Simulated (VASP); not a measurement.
# Rhodium: structure and properties in VASP

How well does PBEsol reproduce what experiment finds for Rhodium? The cell is relaxed first, and properties follow on it. The steps: full relaxation (PBEsol), second relaxation, single point with fields (PBEsol), band structure (PBEsol), density of states (PBEsol), volume scan with PBEsol, fit for PBEsol, field gradients at the nuclei (PBEsol) and optical spectrum (PBEsol). The start is a cell from a database of measured crystal structures.

Calculated with VASP 6.6.1; PBEsol; plane waves and PAW (Rh_pv).

**What experiment says.**

“Strong-coupling superconductivity of SrIr2 and SrRh2: Phonon engineering of metallic Ir and Rh” (2021, arxiv:2108.03692) quotes from earlier work for Rh, fcc (bulk crystal): lattice constant a (experimental lattice constant, quoted) 3.803 Å.

For Rh, fcc (earlier literature experiment), “Thermal equation of state of rhodium characterized by XRD in a resistively heated diamond anvil cell” (2024, pmc:11535440) quotes earlier work: bulk modulus (K0 from ultrasound) 264 ± 1 GPa [Literature ultrasound value quoted in a comparison table; probably adiabatic rather than …].

Report form: the programs' logs are mostly left out.

The database entry behind the starting cell differs from later determinations by our own check (an axis about 0.2 % short against later determinations), so it need not match the best structure at ambient conditions.

### 1. Starting point

Before any relaxation, the start is as follows. It takes space group Fm-3m (No. 225, cubic). The conventional cell has a = 3.796 Å, b = 3.796 Å, c = 3.796 Å, α = 90.00°, β = 90.00°, γ = 90.00°. Nearest to Rh lie 12 Rh at 2.68 Å.

Structure file:

```cif
data_structure
_symmetry_space_group_name_H-M 'Fm-3m'
_symmetry_Int_Tables_number 225
_cell_length_a 3.7957
_cell_length_b 3.7957
_cell_length_c 3.7957
_cell_angle_alpha 90.000
_cell_angle_beta 90.000
_cell_angle_gamma 90.000
_cell_volume 54.69
loop_
_atom_site_label
_atom_site_type_symbol
_atom_site_symmetry_multiplicity
_atom_site_Wyckoff_symbol
_atom_site_fract_x
_atom_site_fract_y
_atom_site_fract_z
_atom_site_occupancy
Rh1 Rh 4 a 0.00000 0.00000 0.00000 1
```

### 2. Full relaxation (PBEsol)

The start need not lie at this functional's minimum. ISIF = 3 frees volume, shape and positions, and EDIFFG sets the threshold on forces and stress at which the search stops. PBEsol restores the gradient expansion of exchange and is tuned for the cells of solids.

Input file INCAR:

```
SYSTEM = Rh
PREC = Accurate
ENCUT = 400
EDIFF = 1E-06
NELM = 100
ISMEAR = 1
SIGMA = 0.2
LREAL = .FALSE.
ALGO = Normal
GGA = PS
NBANDS = 13
LORBIT = 11
LWAVE = .FALSE.
LCHARG = .FALSE.
KPAR = 2
IBRION = 2
NSW = 60
ISIF = 3
EDIFFG = -0.01
```

Input file POSCAR:

```
Rh
1.0
    0.0000000000      1.8978500000      1.8978500000
    1.8978500000      0.0000000000      1.8978500000
    1.8978500000      1.8978500000      0.0000000000
Rh
1
Direct
    0.0000000000      0.0000000000      0.0000000000
```

Input file KPOINTS:

```
Automatic mesh
0
Gamma
10 10 10
0 0 0
```

Potentials, in the order of the species: Rh_pv (PBE family, release 64).

Command:

```bash
mpirun -np 2 vasp_std
```

It took 3.2 s on 2 MPI ranks of Intel Xeon 6975P-C (Granite Rapids), shared host; peak memory 0.23 GiB.

This run has no spin polarisation. Its electron count is odd, so without a moment it is a metal by construction. The k-mesh is coarse for a metal. The PAW data sets were made with PBE, which is usual practice but a small mismatch for other functionals. The run keeps the 48 symmetry operations of its start, so it cannot find a distortion of lower symmetry.

The steps of the relaxation:

| step | energy less that of the first step (eV) | largest force (eV/Å) | pressure (GPa) | volume (Å³) |
| --- | --- | --- | --- | --- |
| 1 | 0.0000 | 0.0000 | -4.92 | 13.67 |
| 2 | 0.0236 | 0.0000 | 15.51 | 12.86 |
| 3 | -0.0035 | 0.0000 | -0.09 | 13.45 |

```
conventional cell, symmetrised  before  after  change
                         a (Å)   3.796  3.775  -0.5 %
                         b (Å)   3.796  3.775  -0.5 %
                         c (Å)   3.796  3.775  -0.5 %
              volume (Å³/atom)   13.67  13.45  -1.6 %
```

The relaxed structure:

```
Rh
1.0
     0.00000    1.88750    1.88750
     1.88750    0.00000    1.88750
     1.88750    1.88750    0.00000
Rh
1
Direct
  0.00000 0.00000 0.00000
```

This step gave:

```yaml
electrons: 15
bands: 13
irreducible_k_points: 47
symmetry_operations: 48
free_energy_toten: -8.147 eV
energy_at_zero_smearing: -8.147 eV
fermi_energy: 12.20 eV
pressure: -0.09310 GPa
metallic_judged_on_the_points_sampled: yes
scf_cycles_over_all_ionic_steps: 25
```

It ends with forces that vanish by symmetry and a pressure of -0.09 GPa. The volume lies -1.6 % from that of the database's start, part of which can be the thermal and zero-point expansion of its experiment.

### 3. Second relaxation

A relaxation keeps the plane waves of the cell it began with, so it is repeated from the new cell, on a basis made for it.

INCAR is that of step 2.

Input file POSCAR:

```
Rh
1.0
    0.0000000000      1.8875048789      1.8875048789
    1.8875048789      0.0000000000      1.8875048789
    1.8875048789      1.8875048789      0.0000000000
Rh
1
Direct
    0.0000000000      0.0000000000      0.0000000000
```

KPOINTS is that of step 2.

Command:

```bash
mpirun -np 2 vasp_std
```

It took 2.8 s on 2 MPI ranks; peak memory 0.22 GiB; 4.8 s of CPU time.

Little changed from the start: no atom moved by 0.005 Å and no cell edge by 0.1 %.

This step gave:

```yaml
free_energy_toten: -8.146 eV
energy_at_zero_smearing: -8.145 eV
fermi_energy: 12.22 eV
pressure: 0.01872 GPa
scf_cycles_over_all_ionic_steps: 21
```

It ends with forces that vanish by symmetry and a pressure of 0.02 GPa. The volume moved by only 0.06 %, so the volume is settled.

### 4. Single point with fields (PBEsol)

A single point on the relaxed cell gives a clean self-consistent state, with density, ELF and potential written out.

Edit INCAR of step 3 so:

```diff
@@ -13,7 +13,5 @@
 LWAVE = .FALSE.
-LCHARG = .FALSE.
-KPAR = 2
-IBRION = 2
-NSW = 60
-ISIF = 3
-EDIFFG = -0.01
+LCHARG = .TRUE.
+ISIF = 2
+LELF = .TRUE.
+LVHAR = .TRUE.
```

Input file POSCAR:

```
Rh
1.0
    0.0000000000      1.8871058908      1.8871058908
    1.8871058908      0.0000000000      1.8871058908
    1.8871058908      1.8871058908      0.0000000000
Rh
1
Direct
    0.0000000000      0.0000000000      0.0000000000
```

KPOINTS is that of step 3.

Command:

```bash
mpirun -np 2 vasp_std
```

Run time: 2.2 s. Hardware: 2 MPI ranks; peak memory 0.19 GiB.

This step gave:

| Item | Value |
| --- | --- |
| SCF cycles | 11 |
| bands | 14 |
| pressure | -0.01023 GPa |

Valence electrons inside each PAW sphere by angular momentum. Sphere charges, by row:

```csv
atom,s (e),p (e),d (e),tot (e)
Rh1,0.42,6.321,7.077,13.82
```

Electrostatic potential energy in the ac plane of the conventional cell at fractional y = 0.000, with atoms of Rh within 0.2 Å of it. With pseudopotentials it is smooth inside the atoms' cores, unlike the true potential.

Ten even steps from '_' (-71 eV) to '@' (3 eV), each cell a mean:
```
____--**@@@@@@@@@@@@%%++::__
::::++##@@@@@@@@@@@@@@**==::
++**##@@@@@@%%%%%%@@@@%%##++
%%@@@@@@%%##++++**##@@@@@@%%
@@@@@@@@**==::..::==##@@@@@@
@@@@@@%%++::______--**@@@@@@
@@@@@@%%==..______::**@@@@@@
@@@@@@%%++::..__..--##@@@@@@
@@@@@@@@##++----==**%%@@@@@@
####%%@@@@%%######%%@@@@%%##
--==**%%@@@@@@@@@@@@@@##++--
__..--##@@@@@@@@@@@@%%++::..
____::**@@@@@@@@@@@@%%==..__
```
Columns run along a (3.8 Å; values clipped at the 3rd and 97th percentile), rows up along c (3.8 Å), edges of the conventional cell, whose origin can differ from the input's. Atoms in or near the plane, at fractional coordinates: Rh at (0.00, 0.00), Rh at (0.50, 0.50).

Valence density in the ac plane of the conventional cell at fractional y = 0.000, with atoms of Rh within 0.2 Å of it. It is the smooth field of the valence electrons, not physical close to the nuclei.

Ten even steps from '0' (0.2 e/Å³) to '9' (9.4 e/Å³), each cell a mean:
```
97410000000258
54200000000125
11000000000001
00000012100000
00001355420000
00002589741000
00002699841000
00001477630000
00000133210000
00000000000000
32100000000013
76300000000147
98410000000269
```
Columns run along a (3.8 Å), rows up along c (3.8 Å), edges of the conventional cell, whose origin can differ from the input's. Atoms in or near the plane, at fractional coordinates: Rh at (0.00, 0.00), Rh at (0.50, 0.50).

ELF in the ac plane of the conventional cell at fractional y = 0.000, with atoms of Rh within 0.2 Å of it. It is the smooth field of the valence electrons, not physical close to the nuclei.

Ten even steps from '0' (0.02) to '9' (0.41), each cell a mean:
```
15985444446983
89865544556798
98666556556678
65566799876655
45557988886554
44469831598544
44469710398544
44568864797554
55567899976655
77666677666667
99866555556689
47975544456896
03985444446971
```
Columns run along a (3.8 Å), rows up along c (3.8 Å), edges of the conventional cell, whose origin can differ from the input's. Atoms in or near the plane, at fractional coordinates: Rh at (0.00, 0.00), Rh at (0.50, 0.50).

In this run the pressure is -0.01 GPa, small enough to go on; single stress components reach 0.01 GPa.

### 5. Band structure (PBEsol)

Levels along the symmetry lines show where the bands peak and cross; KPOINTS_OPT computes them in the converged potential.

Input file INCAR:

```
SYSTEM = Rh
PREC = Accurate
ENCUT = 400
EDIFF = 1E-06
NELM = 100
ISMEAR = 1
SIGMA = 0.2
LREAL = .FALSE.
ALGO = Normal
GGA = PS
NBANDS = 18
LORBIT = 11
LWAVE = .FALSE.
LCHARG = .FALSE.
KPAR = 2
```

POSCAR is that of step 4.

KPOINTS is that of step 4.

Input file KPOINTS_OPT:

```
Line mode
16
Line-mode
Reciprocal
  0.00000000   0.00000000   0.00000000 GAMMA
  0.50000000   0.00000000   0.50000000 X

  0.50000000   0.00000000   0.50000000 X
  0.50000000   0.25000000   0.75000000 W

  0.50000000   0.25000000   0.75000000 W
  0.37500000   0.37500000   0.75000000 K

  0.37500000   0.37500000   0.75000000 K
  0.00000000   0.00000000   0.00000000 GAMMA

  0.00000000   0.00000000   0.00000000 GAMMA
  0.50000000   0.50000000   0.50000000 L

  0.50000000   0.50000000   0.50000000 L
  0.62500000   0.25000000   0.62500000 U

  0.62500000   0.25000000   0.62500000 U
  0.50000000   0.25000000   0.75000000 W

  0.50000000   0.25000000   0.75000000 W
  0.50000000   0.50000000   0.50000000 L

  0.50000000   0.50000000   0.50000000 L
  0.37500000   0.37500000   0.75000000 K

  0.62500000   0.25000000   0.62500000 U
  0.50000000   0.00000000   0.50000000 X
```

Command:

```bash
mpirun -np 2 vasp_std
```

It took 4.6 s on 2 MPI ranks; peak memory 0.23 GiB; 8.1 s of CPU time.

Spin-orbit coupling is off here; it would split degenerate levels.

Numbers from this step:

```
bands    : 18
pressure : -0.01183 GPa
```

The electronic bands at the labelled points (eV, zero at the Fermi level; # counts the bands kept in this run):

```csv
point,#1,#2,#3,#4,#5,#6
Γ,-8.26,-3.25,-3.25,-3.25,-1.05,-1.05
0.53 of the way,-5.81,-5.07,-1.89,-1.36,-1.36,-0.22
X,-6.60,-6.23,0.55,0.99,0.99,3.17
0.53 of the way,-5.97,-5.58,-1.64,-0.35,0.99,6.29
W,-5.26,-4.00,-4.00,-1.29,0.99,9.70
0.53 of the way,-5.51,-4.86,-2.80,-0.98,0.68,8.33
K,-5.77,-4.99,-2.20,-0.75,0.35,7.94
0.53 of the way,-5.66,-4.17,-2.99,-2.15,-1.97,0.47
Γ,-8.26,-3.25,-3.25,-3.25,-1.05,-1.05
0.47 of the way,-6.56,-3.51,-2.86,-2.86,-0.99,-0.99
L,-6.40,-3.32,-3.32,0.56,0.56,0.59
0.47 of the way,-5.63,-4.01,-2.54,-2.30,0.40,4.43
U,-5.77,-4.99,-2.20,-0.75,0.35,7.94
0.53 of the way,-5.45,-4.80,-2.95,-1.04,0.75,8.45
W,-5.26,-4.00,-4.00,-1.29,0.99,9.70
0.53 of the way,-5.36,-4.26,-2.66,-2.26,0.37,5.10
L,-6.40,-3.32,-3.32,0.56,0.56,0.59
0.53 of the way,-5.48,-4.14,-2.57,-2.32,0.36,5.01
K,-5.77,-4.99,-2.20,-0.75,0.35,7.94
jump to U,-5.77,-4.99,-2.20,-0.75,0.35,7.94
0.47 of the way,-6.30,-5.87,-0.60,0.08,0.80,5.21
X,-6.60,-6.23,0.55,0.99,0.99,3.17
```

There is no gap at this level.

### 6. Density of states (PBEsol)

A density of states needs more k-points than a total energy, and tetrahedra (ISMEAR = -5) or a smearing that fits the mesh; LORBIT projects the states on the PAW spheres. The mesh is finer than in the run before.

Edit INCAR of step 5 so:

```diff
@@ -5,3 +5,3 @@
 NELM = 100
-ISMEAR = 1
+ISMEAR = -5
 SIGMA = 0.2
@@ -15 +15,2 @@
 KPAR = 2
+NEDOS = 2001
```

POSCAR is that of step 5.

Input file KPOINTS:

```
Automatic mesh
0
Gamma
15 15 15
0 0 0
```

Command:

```bash
mpirun -np 2 vasp_std
```

Elapsed: 4.2 s, on 2 MPI ranks; peak memory 0.24 GiB; 7.6 s of CPU time.

With tetrahedra the forces and stress of a metal are not exact derivatives of the energy.

This step gave:

| Property | Result |
| --- | --- |
| SCF cycles | 12 |
| irreducible k-points | 120 |
| free energy (TOTEN) | -8.135 eV |
| Fermi energy | 12.16 eV |
| pressure | -0.01703 GPa |
| DOS at the Fermi level, one point of the energy grid | 1.226 states/eV/cell |

The density of states has structure finer than the step of the table below, so its rows give means over 1 eV, whole bins alone (the curve runs from -12.0 to 7.9 eV). Peaks (eV: height): total -5.5: 2.26, -2.8: 2.69, -1.2: 1.63, 0.5: 2.26; Rh d -5.5: 1.57, -2.8: 2.30, -1.2: 1.43, 0.5: 2.17; Rh p -4.3: 0.0756, -3.0: 0.121, -2.2: 0.095, 4.9: 0.071; Rh s -5.6: 0.229, -3.0: 0.0634.

States under -12.0 eV and over 7.9 eV are left out. The density of states by energy, zero at the Fermi level; means over each step; values in states/eV/cell:

```csv
energy (eV),total,Rh d,Rh p,Rh s
-9,0,0,0,0
-8,0.0235,1.2e-4,5.0e-4,0.0141
-7,0.0952,0.00759,0.00468,0.0490
-6,1.14,0.716,0.0327,0.167
-5,1.46,1.08,0.0562,0.0797
-4,1.25,1.01,0.0560,0.0205
-3,1.84,1.50,0.0879,0.0382
-2,1.27,1.05,0.0637,0.0199
-1,1.33,1.18,0.0427,0.0152
0,1.41,1.32,0.0243,0.0109
1,0.778,0.706,0.0229,0.0146
2,0.233,0.140,0.0377,0.0189
3,0.239,0.120,0.0536,0.0210
4,0.241,0.105,0.0656,0.0206
5,0.227,0.0887,0.0699,0.0187
6,0.197,0.0694,0.0669,0.0159
7,0.156,0.0496,0.0568,0.0129
```

The finer mesh and the other smearing move the Fermi level by -0.05 eV from the 10×10×10 run, one measure of the sampling error in the zero of the bands above. Of the states within 0.3 eV of the Fermi level, the largest shares in the PAW spheres are Rh d 93 %. The rest lies in smaller channels or between the spheres.

### 7. Volume scan with PBEsol, volume scale 0.94

An equation of state needs energies on both sides of the minimum, all on one mesh and cutoff.

Input file INCAR:

```
SYSTEM = Rh
PREC = Accurate
ENCUT = 400
EDIFF = 1E-06
NELM = 100
ISMEAR = 1
SIGMA = 0.2
LREAL = .FALSE.
ALGO = Normal
GGA = PS
NBANDS = 13
LORBIT = 11
LWAVE = .FALSE.
LCHARG = .FALSE.
KPAR = 2
ISIF = 2
```

Input file POSCAR:

```
Rh
1.0
    0.0000000000      1.8485827163      1.8485827163
    1.8485827163      0.0000000000      1.8485827163
    1.8485827163      1.8485827163      0.0000000000
Rh
1
Direct
    0.0000000000      0.0000000000      0.0000000000
```

Input file KPOINTS:

```
Automatic mesh
0
Gamma
10 10 10
0 0 0
```

Command:

```bash
mpirun -np 2 vasp_std
```

Elapsed: 1.8 s, on 2 MPI ranks; peak memory 0.21 GiB.

The scan keeps the cell's shape and the fractional positions fixed.

This step gave:

| Quantity | Value |
| --- | --- |
| SCF cycles | 11 |
| bands | 13 |
| irreducible k-points | 47 |
| free energy (TOTEN) | -8.087 eV |
| energy at zero smearing | -8.086 eV |
| Fermi energy | 13.43 eV |
| pressure | 21.82 GPa |

The pressure here is 21.82 GPa.

### 8. Volume scan with PBEsol, volume scale 0.96

INCAR is that of step 7.

Input file POSCAR:

```
Rh
1.0
    0.0000000000      1.8616013334      1.8616013334
    1.8616013334      0.0000000000      1.8616013334
    1.8616013334      1.8616013334      0.0000000000
Rh
1
Direct
    0.0000000000      0.0000000000      0.0000000000
```

KPOINTS is that of step 7.

Command:

```bash
mpirun -np 2 vasp_std
```

It took 1.8 s on 2 MPI ranks; peak memory 0.22 GiB.

Numbers from this step:

| Quantity | Value |
| --- | --- |
| free energy (TOTEN) | -8.119 eV |
| energy at zero smearing | -8.118 eV |
| Fermi energy | 13.01 eV |
| pressure | 13.64 GPa |

The pressure falls from 21.82 to 13.64 GPa.

The run ends at a pressure of 13.64 GPa.

### 9. Volume scan with PBEsol, volume scale 0.98

INCAR is that of step 8.

Input file POSCAR:

```
Rh
1.0
    0.0000000000      1.8744403690      1.8744403690
    1.8744403690      0.0000000000      1.8744403690
    1.8744403690      1.8744403690      0.0000000000
Rh
1
Direct
    0.0000000000      0.0000000000      0.0000000000
```

KPOINTS is that of step 8.

Command:

```bash
mpirun -np 2 vasp_std
```

The job ended after 1.8 s (2 MPI ranks; peak memory 0.22 GiB; 2.7 s of CPU time).

The pressure falls from 13.64 to 6.40 GPa.

The run ends at a pressure of 6.40 GPa.

### 10. Volume scan with PBEsol, volume scale 1

INCAR is that of step 9.

Input file POSCAR:

```
Rh
1.0
    0.0000000000      1.8871058908      1.8871058908
    1.8871058908      0.0000000000      1.8871058908
    1.8871058908      1.8871058908      0.0000000000
Rh
1
Direct
    0.0000000000      0.0000000000      0.0000000000
```

KPOINTS is that of step 9.

Command:

```bash
mpirun -np 2 vasp_std
```

Wall time 1.8 s (2 MPI ranks); peak memory 0.21 GiB.

The pressure falls from 6.40 to 0.00 GPa.

The run ends at a pressure of 0.00 GPa.

### 11. Volume scan with PBEsol, volume scale 1.02

INCAR is that of step 10.

Input file POSCAR:

```
Rh
1.0
    0.0000000000      1.8996036450      1.8996036450
    1.8996036450      0.0000000000      1.8996036450
    1.8996036450      1.8996036450      0.0000000000
Rh
1
Direct
    0.0000000000      0.0000000000      0.0000000000
```

KPOINTS is that of step 10.

Command:

```bash
mpirun -np 2 vasp_std
```

Run time: 1.8 s. Hardware: 2 MPI ranks; peak memory 0.21 GiB; 2.7 s of CPU time.

The pressure falls from 0.00 to -5.69 GPa.

The run ends at a pressure of -5.69 GPa.

### 12. Volume scan with PBEsol, volume scale 1.04

INCAR is that of step 11.

Input file POSCAR:

```
Rh
1.0
    0.0000000000      1.9119390793      1.9119390793
    1.9119390793      0.0000000000      1.9119390793
    1.9119390793      1.9119390793      0.0000000000
Rh
1
Direct
    0.0000000000      0.0000000000      0.0000000000
```

KPOINTS is that of step 11.

Command:

```bash
mpirun -np 2 vasp_std
```

Elapsed: 1.8 s, on 2 MPI ranks; peak memory 0.22 GiB; 2.7 s of CPU time.

The pressure falls from -5.69 to -10.69 GPa.

The run ends at a pressure of -10.69 GPa.

### 13. Volume scan with PBEsol, volume scale 1.06

A prediction first. A least-squares parabola for the 6 pressures of evenly scaled cells so far, P = -0.03 -303.0 t +804 t² GPa with t = ln(V/V₁) and V₁ the volume at scale 1, gives -14.95 GPa at t = +0.0583.

INCAR is that of step 12.

Input file POSCAR:

```
Rh
1.0
    0.0000000000      1.9241173635      1.9241173635
    1.9241173635      0.0000000000      1.9241173635
    1.9241173635      1.9241173635      0.0000000000
Rh
1
Direct
    0.0000000000      0.0000000000      0.0000000000
```

KPOINTS is that of step 12.

Command:

```bash
mpirun -np 2 vasp_std
```

Run time: 1.8 s. Hardware: 2 MPI ranks; peak memory 0.22 GiB.

The pressure falls from -10.69 to -15.13 GPa. The parabola predicted -14.95 GPa, +0.18 GPa off.

### 14. Side by side

Times are for 2 MPI ranks of Intel Xeon 6975P-C (Granite Rapids), shared host. The runs compared:

```
no.  volume scale  energy above the lowest point (meV/atom)  pressure (GPa)   time  memory (GiB)
  1          0.94                                     58.87           21.82  1.8 s          0.21
  2          0.96                                     26.93           13.64  1.8 s          0.22
  3          0.98                                       7.7           6.404  1.8 s          0.22
  4             1                                         0        0.003107  1.8 s          0.21
  5          1.02                                      2.84          -5.690  1.8 s          0.21
  6          1.04                                     14.44          -10.69  1.8 s          0.22
  7          1.06                                     34.12          -15.13  1.8 s          0.22
```

### 15. Fit for PBEsol

This step: Birch-Murnaghan fit, PBEsol; plane waves and PAW (VASP 6.6.1).

This step runs nothing: it gathers the runs above.

Numbers from this step:

```
pressure derivative of the bulk modulus : 4.993
r.m.s. error of the fit                 : 7.49e-5 eV/atom
minimum inside the sampled range        : yes
bulk modulus                            : 297.2 GPa
equilibrium volume of the fit           : 13.50 Å³/atom
```

### A fault in the set-up: too low a cutoff for the pressure

This study has ENCUT = 400 eV for its scan of the volume. The stress converges more slowly with the cutoff than energy differences do. VASP takes it at a fixed set of plane waves, and what an incomplete set leaves out, the Pulay stress, makes the pressure too low and a relaxed cell too small. VASP doesn't warn of that. The scan shows it: its pressures should equal -dE/dV of its own energies, but lie 1.4 GPa below on average.

The scan's 7 single points are repeated at higher cutoffs. Changes from the first run's INCAR to the rerun's:

```diff
-ENCUT = 400
+ENCUT = 680
```

Started by `mpirun -np 2 vasp_std`, the last run ends with:

```text
DAV:   9    -0.811259413672E+01    0.26849E-03   -0.58533E-04  1557   0.352E-01    0.220E-02
DAV:  10    -0.811259643167E+01   -0.22949E-05   -0.80284E-06  1448   0.356E-02    0.743E-03
DAV:  11    -0.811259671081E+01   -0.27915E-06   -0.13837E-06  1153   0.159E-02
   1 F= -.81125967E+01 E0= -.81121172E+01  d E =-.143841E-02
```

The runs side by side (E is the free energy, in a Birch-Murnaghan fit):

| run | ENCUT (eV) | pressure less -dE/dV (GPa) | volume at zero pressure (Å³/atom) | volume at the energy's minimum (Å³/atom) | wall time |
| --- | --- | --- | --- | --- | --- |
| first runs | 400 | -1.35 | 13.440 | 13.502 | 13 s on 2 ranks, 7 runs |
| the same again | 400 | -1.35 | 13.440 | 13.502 | 15 s on 2 ranks, 7 runs |
| test | 520 | -0.13 | 13.494 | 13.500 | 15 s on 2 ranks, 7 runs |
| rerun | 680 | -0.07 | 13.497 | 13.500 | 20 s on 2 ranks, 7 runs |

The last two rows agree within 0.003 Å³/atom and 0.06 GPa, so the tabulated values have converged to about that. The first runs were on 2 MPI ranks of Intel Xeon 6975P-C (Granite Rapids), shared host. The later ones used another build of VASP 6.6.1, on AMD EPYC (Zen 3 and Zen 4) in virtual machines on shared hosts, so their times compare only roughly.

At the higher cutoff the two pressures agree within 0.08 GPa on average. The volume at zero pressure goes from 13.440 to 13.497 Å³/atom, while the volume at the energy's minimum goes from 13.502 to 13.500 Å³/atom. So pressures above at the first cutoff are too low by about 1.3 GPa, and a cell relaxed on them is too small by about 0.4 % in volume. The properties computed on that cell weren't redone in this section.

[end of part 1 of 2]

[Lines on the potential files, build, host, timing and source positions are cut from VASP's logs without a mark.]

[Logs are printed without paths, hosts, clocks, repeated set-up lines and the standing remarks that a program may print on its own settings, such as how far it seeks lower states.]

[Hosts, paths, dates, database ids (printed as entryN), source tags and the programs' standing remarks are cut or masked in the printed files.]

[In band tables of VASP the shares of atoms and orbitals are scaled to a sum of 1 inside the atoms' spheres.]
